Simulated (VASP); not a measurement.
# Born charge of ZnS from moved atoms, part 3 of 3

Wanted: a Born charge of ZnS from Berry phases. The cell is of the zinc-blende type, one of the forms listed for this formula, which need not be the common one. The start is a cell from a database of measured crystal structures.

VASP 6.6.1, plane waves and PAW; the level of theory is named at each step.

So far. Step 3 (Linear response): The mean electronic (clamped-ion) dielectric constant is 6.31. No finer mesh was run, so at a direct gap of this size the value isn't shown to be converged. Step 4 (Berry phase, displacement (A) -0.04): At -0.04 Å the ionic and electronic dipoles along y are -28.851 and 3.106 e Å.

The database entry behind the starting cell differs from later determinations by our own check (about 0.1 % short), so it need not match the best structure at ambient conditions.

## 5. Berry phase, displacement (A) -0.02

Level of this step: LDA, displaced atoms; plane waves and PAW (Zn, S) (VASP).

The next place on the path.

INCAR reads:

```
SYSTEM = ZnS
PREC = Accurate
ENCUT = 400
EDIFF = 1E-08
NELM = 100
ISMEAR = 0
SIGMA = 0.01
LREAL = .FALSE.
ALGO = Normal
GGA = CA
NBANDS = 15
LWAVE = .FALSE.
LCHARG = .FALSE.
KPAR = 2
LCALCPOL = .TRUE.
DIPOL = 0.125 0.125 0.125
```

POSCAR reads:

```
ZnS
1.0
    0.0000000000      2.7020000000      2.7020000000
    2.7020000000      0.0000000000      2.7020000000
    2.7020000000      2.7020000000      0.0000000000
Zn S
1 1
Direct
    0.7462990377      0.7537009623      0.7462990377
    0.0000000000      0.0000000000      0.0000000000
```

KPOINTS reads:

```
Automatic mesh
0
Gamma
8 8 8
0 0 0
```

Potentials, in the order of the species: Zn and S (PBE family, release 64).

The run is started by

```
> mpirun -np 2 vasp_std
```

What it wrote:

```text
[... set-up lines as in an earlier step ...]
 entering main loop
       N       E                     dE             d eps       ncg     rms          rms(c)
DAV:   1     0.724082782791E+02    0.72408E+02   -0.73901E+03  2850   0.118E+03
DAV:   2    -0.406580870946E+01   -0.76474E+02   -0.71770E+02  3305   0.235E+02
DAV:   3    -0.859273295194E+01   -0.45269E+01   -0.45068E+01  3522   0.579E+01
DAV:   4    -0.863673073753E+01   -0.43998E-01   -0.43988E-01  3501   0.602E+00
[...]
DAV:  12    -0.820297133969E+01   -0.20145E-07   -0.21091E-06  4507   0.294E-02    0.331E-03
DAV:  13    -0.820297125993E+01    0.79760E-07   -0.37395E-07  3898   0.649E-03    0.733E-04
DAV:  14    -0.820297126381E+01   -0.38731E-08   -0.36183E-08  3641   0.148E-03
 p_tot=( -0.257E+02 -0.257E+02 -0.257E+02 )
   1 F= -.82029713E+01 E0= -.82029713E+01  d E =-.138441E-15
```

It took 70 s on 2 MPI ranks of AMD EPYC 7R43, shared host; peak memory 0.29 GiB; 2 min of CPU time.

Parts of OUTCAR (step 5):

```text
  Total       -1.0838361     -1.0867429     -1.0838361     -0.0000000      0.0000000     -0.0928773
  in kB      -44.0137287    -44.1317705    -44.0137287     -0.0000000      0.0000000     -3.7716727
  external PRESSURE =     -44.0530759 kB  Pullay stress =       0.0000000 kB

 POSITION                                       TOTAL-FORCE (eV/Angst)
 -----------------------------------------------------------------------------------
      4.05300      4.03300      4.05300         0.000000      0.109969      0.000000
      0.00000      0.00000      0.00000         0.000000     -0.109969      0.000000
 -----------------------------------------------------------------------------------
    total drift:                                0.000003      0.000269      0.000003

  FREE ENERGIE OF THE ION-ELECTRON SYSTEM (eV)
  ---------------------------------------------------
  free  energy   TOTEN  =        -8.2029712638 eV

  energy  without entropy=       -8.2029712638  energy(sigma->0) =       -8.20297126

[... 2 parts as in an earlier step ...]

[... 1 further part left out ...]
[key lines of the parts left out:]
E-fermi :   1.9178
```

At -0.02 Å the ionic and electronic dipoles along y are -28.611 and 2.906 e Å.

## 6. Berry phase, displacement (A) 0

This step: LDA; plane waves and PAW (Zn, S) (VASP 6.6.1).

The next place on the path.

INCAR is that of step 5.

Edit POSCAR of step 5 so:

```diff
@@ -8,3 +8,3 @@
 Direct
-    0.7462990377      0.7537009623      0.7462990377
+    0.7500000000      0.7500000000      0.7500000000
     0.0000000000      0.0000000000      0.0000000000
```

KPOINTS is that of step 5.

The run is started by

```
> mpirun -np 2 vasp_std
```

What it wrote:

```text
[... set-up lines as in an earlier step ...]
 entering main loop
       N       E                     dE             d eps       ncg     rms          rms(c)
[... 14 cycles as in an earlier step ...]
 p_tot=( -0.257E+02 -0.257E+02 -0.257E+02 )
   1 F= -.82040675E+01 E0= -.82040675E+01  d E =-.169696E-17
```

Elapsed: 59 s, on 2 MPI ranks; peak memory 0.25 GiB; 1.8 min of CPU time.

OUTCAR, selected parts (step 6):

```text
  FREE ENERGIE OF THE ION-ELECTRON SYSTEM (eV)
  ---------------------------------------------------
  free  energy   TOTEN  =        -8.2040674558 eV

  energy  without entropy=       -8.2040674558  energy(sigma->0) =       -8.20406746

[... 4 parts as in an earlier step ...]

[... 1 further part left out ...]
[key lines of the parts left out:]
E-fermi :   1.9047
```

At the undisplaced site the ionic and electronic dipoles along y are -28.371 and 2.706 e Å.

## 7. Berry phase, displacement (A) 0.02

This step: LDA, displaced atoms; plane waves and PAW (Zn, S) (VASP 6.6.1).

The next place on the path.

INCAR is that of step 6.

Edit POSCAR of step 6 so:

```diff
@@ -8,3 +8,3 @@
 Direct
-    0.7500000000      0.7500000000      0.7500000000
+    0.7537009623      0.7462990377      0.7537009623
     0.0000000000      0.0000000000      0.0000000000
```

KPOINTS is that of step 6.

The run is started by

```
> mpirun -np 2 vasp_std
```

What it wrote:

```text
[... set-up lines as in an earlier step ...]
 entering main loop
       N       E                     dE             d eps       ncg     rms          rms(c)
DAV:   1     0.726044480940E+02    0.72604E+02   -0.73893E+03  2850   0.118E+03
DAV:   2    -0.404355326672E+01   -0.76648E+02   -0.71683E+02  3305   0.236E+02
DAV:   3    -0.859168363037E+01   -0.45481E+01   -0.45280E+01  3487   0.581E+01
DAV:   4    -0.863671023508E+01   -0.45027E-01   -0.45015E-01  3494   0.607E+00
[...]
DAV:  12    -0.820297134308E+01   -0.15030E-07   -0.20533E-06  4500   0.292E-02    0.322E-03
DAV:  13    -0.820297126808E+01    0.75004E-07   -0.35989E-07  3847   0.637E-03    0.725E-04
DAV:  14    -0.820297127171E+01   -0.36302E-08   -0.34849E-08  3564   0.145E-03
 p_tot=( -0.257E+02 -0.256E+02 -0.257E+02 )
   1 F= -.82029713E+01 E0= -.82029713E+01  d E =-.138236E-15
```

Run time: 70 s. Hardware: 2 MPI ranks; peak memory 0.3 GiB; 2 min of CPU time.

From OUTCAR (step 7):

```text
  Total       -1.0838361     -1.0867438     -1.0838361     -0.0000000     -0.0000000      0.0929351
  in kB      -44.0137281    -44.1318077    -44.0137281     -0.0000000     -0.0000000      3.7740208
  external PRESSURE =     -44.0530879 kB  Pullay stress =       0.0000000 kB

 POSITION                                       TOTAL-FORCE (eV/Angst)
 -----------------------------------------------------------------------------------
      4.05300      4.07300      4.05300        -0.000000     -0.109971     -0.000000
      0.00000      0.00000      0.00000         0.000000      0.109971      0.000000
 -----------------------------------------------------------------------------------
    total drift:                               -0.000002     -0.000266     -0.000003

  FREE ENERGIE OF THE ION-ELECTRON SYSTEM (eV)
  ---------------------------------------------------
  free  energy   TOTEN  =        -8.2029712717 eV

  energy  without entropy=       -8.2029712717  energy(sigma->0) =       -8.20297127

[... 2 parts as in an earlier step ...]

[... 1 further part left out ...]
[key lines of the parts left out:]
E-fermi :   1.9178
```

At +0.02 Å the ionic and electronic dipoles along y are -28.131 and 2.506 e Å.

## 8. Berry phase, displacement (A) 0.04

The next place on the path.

INCAR is that of step 7.

Edit POSCAR of step 7 so:

```diff
@@ -8,3 +8,3 @@
 Direct
-    0.7537009623      0.7462990377      0.7537009623
+    0.7574019245      0.7425980755      0.7574019245
     0.0000000000      0.0000000000      0.0000000000
```

KPOINTS is that of step 7.

The run is started by

```
> mpirun -np 2 vasp_std
```

What it wrote:

```text
[... set-up lines as in an earlier step ...]
 entering main loop
       N       E                     dE             d eps       ncg     rms          rms(c)
DAV:   1     0.725528456254E+02    0.72553E+02   -0.73893E+03  2857   0.118E+03
DAV:   2    -0.403043945621E+01   -0.76583E+02   -0.71546E+02  3298   0.236E+02
DAV:   3    -0.858850756275E+01   -0.45581E+01   -0.45378E+01  3480   0.581E+01
DAV:   4    -0.863421219516E+01   -0.45705E-01   -0.45692E-01  3550   0.612E+00
[...]
DAV:  12    -0.819966397120E+01   -0.22740E-07   -0.21666E-06  4451   0.293E-02    0.342E-03
DAV:  13    -0.819966388789E+01    0.83312E-07   -0.39111E-07  3903   0.660E-03    0.762E-04
DAV:  14    -0.819966389199E+01   -0.40964E-08   -0.37478E-08  3571   0.152E-03
 p_tot=( -0.257E+02 -0.256E+02 -0.257E+02 )
   1 F= -.81996639E+01 E0= -.81996639E+01  d E =-.676420E-14
```

The job ended after 67 s (2 MPI ranks; peak memory 0.3 GiB; 1.9 min of CPU time).

From OUTCAR (step 8):

```text
  Total       -1.0702929     -1.0818045     -1.0702929     -0.0000000      0.0000000      0.1859782
  in kB      -43.4637515    -43.9312290    -43.4637515     -0.0000000      0.0000000      7.5524267
  external PRESSURE =     -43.6195773 kB  Pullay stress =       0.0000000 kB

 POSITION                                       TOTAL-FORCE (eV/Angst)
 -----------------------------------------------------------------------------------
      4.05300      4.09300      4.05300         0.000000     -0.219712      0.000000
      0.00000      0.00000      0.00000         0.000000      0.219712      0.000000
 -----------------------------------------------------------------------------------
    total drift:                               -0.000002     -0.000371     -0.000002

  FREE ENERGIE OF THE ION-ELECTRON SYSTEM (eV)
  ---------------------------------------------------
  free  energy   TOTEN  =        -8.1996638920 eV

  energy  without entropy=       -8.1996638920  energy(sigma->0) =       -8.19966389

[... 2 parts as in an earlier step ...]

[... 1 further part left out ...]
[key lines of the parts left out:]
E-fermi :   1.9303
```

At +0.04 Å the ionic and electronic dipoles along y are -27.891 and 2.306 e Å.

## 9. Summary

This step: Born charge from Berry-phase polarisation, LDA; plane waves and PAW (VASP 6.6.1).

This step runs nothing: it gathers the runs above.

Numbers from this step:

```
Born charge column from the Berry phase : 0, 1.997, 0 e
force constant                          : 5.494 eV/Å²
Born charge column from linear response : 0, 2.004, 0 e
```

Table of change of polarisation, branches joined by displacement:

```tsv
displacement (Å)	change of polarisation, branches joined (uC/cm²)
-0.0400	-3.24
-0.0200	-1.62
0.0000	0
0.0200	1.62
0.0400	3.24
```

Table of energy above the lowest point by displacement:

```tsv
displacement (Å)	energy above the lowest point (meV)
-0.0400	4.40
-0.0200	1.10
0.0000	0
0.0200	1.10
0.0400	4.40
```

## 10. Summary of results

```yaml
born_charge_column_from_the_berry_phase: 0.00, 2.00, 0.00 e
born_charge_column_from_linear_response: 0.00, 2.00, 0.00 e
force_constant: 5.49 eV/Å²
```

**Reading.** The Berry phase gives Zn1 a Born charge of 2.00 e along y. Linear response gives 2.004 e against 1.997 e, a difference of 0.007 e. The dipole is defined up to a lattice vector times e, so only its changes along the path are used. Charge and force constant come from straight lines through all places from -0.04 to +0.04 Å, so they hold the curvature of the path, and the values at the undisplaced site can differ by some per cent. The force constant is minus the slope of the force on the moved atom, whose periodic images move with it while all else is held. The mesh of the Berry phase wasn't tested for convergence. The given cell is kept, although it stands at -4.4 GPa at LDA and ENCUT = 400 eV, which holds the mismatch of the given cell with this functional, any error of the entry itself and any basis-set error.

## Correction: too coarse a k mesh for the dielectric tensor

The run discussed here is shown in an earlier part, not in this one.

The dielectric tensor of the dielectric run of ZnS at LDA comes from a 8×8×8 mesh. It converges far more slowly with the k mesh than the energy does, because the transitions with the least energy weigh most and often lie in a small part of the zone. VASP doesn't warn of that, so only denser meshes can show it.

The rerun has a denser mesh. Changes to INCAR:

```diff
-KPAR = 2
+KPAR = 8
```

KPOINTS:

```
Automatic mesh
0
Gamma
16 16 16
0 0 0
```

KPAR shares the k points among the ranks. Before and after:

| run | k mesh | ε∞ xx | Born charge xx of the first Zn (e) | Born charge xx of the first S (e) | wall time |
| --- | --- | --- | --- | --- | --- |
| first run | 8×8×8 | 6.313 | 2.004 | -2.004 | 3.4 min |
| the same again | 8×8×8 | 6.313 | 2.004 | -2.004 | 33 s |
| test | 12×12×12 | 6.180 | 1.991 | -1.991 | 78 s |
| rerun | 16×16×16 | 6.168 | 1.991 | -1.991 | 2.7 min |

The last two rows agree within 0.012 in ε∞ and 0.001 e, so these results are converged in this setting to about that. The first run was on 2 MPI ranks of AMD EPYC 7R43 (Zen 3), shared host. The new runs used another build of VASP 6.6.1, on 8 MPI ranks of AMD EPYC (Zen 4) in a virtual machine, shared host.

ε∞ xx goes from 6.313 to 6.168 (-2.3 %). These values supersede the first ones. Other numbers and conclusions above still rest on the first settings, and may be off too.

[Lines on the potential files, build, host, timing and source positions are cut from VASP's logs without a mark.]

[Logs are printed without paths, hosts, clocks, repeated set-up lines and the standing remarks that a program may print on its own settings, such as how far it seeks lower states.]

[Hosts, paths, dates, database ids (printed as entryN), source tags and the programs' standing remarks are cut or masked in the printed files.]
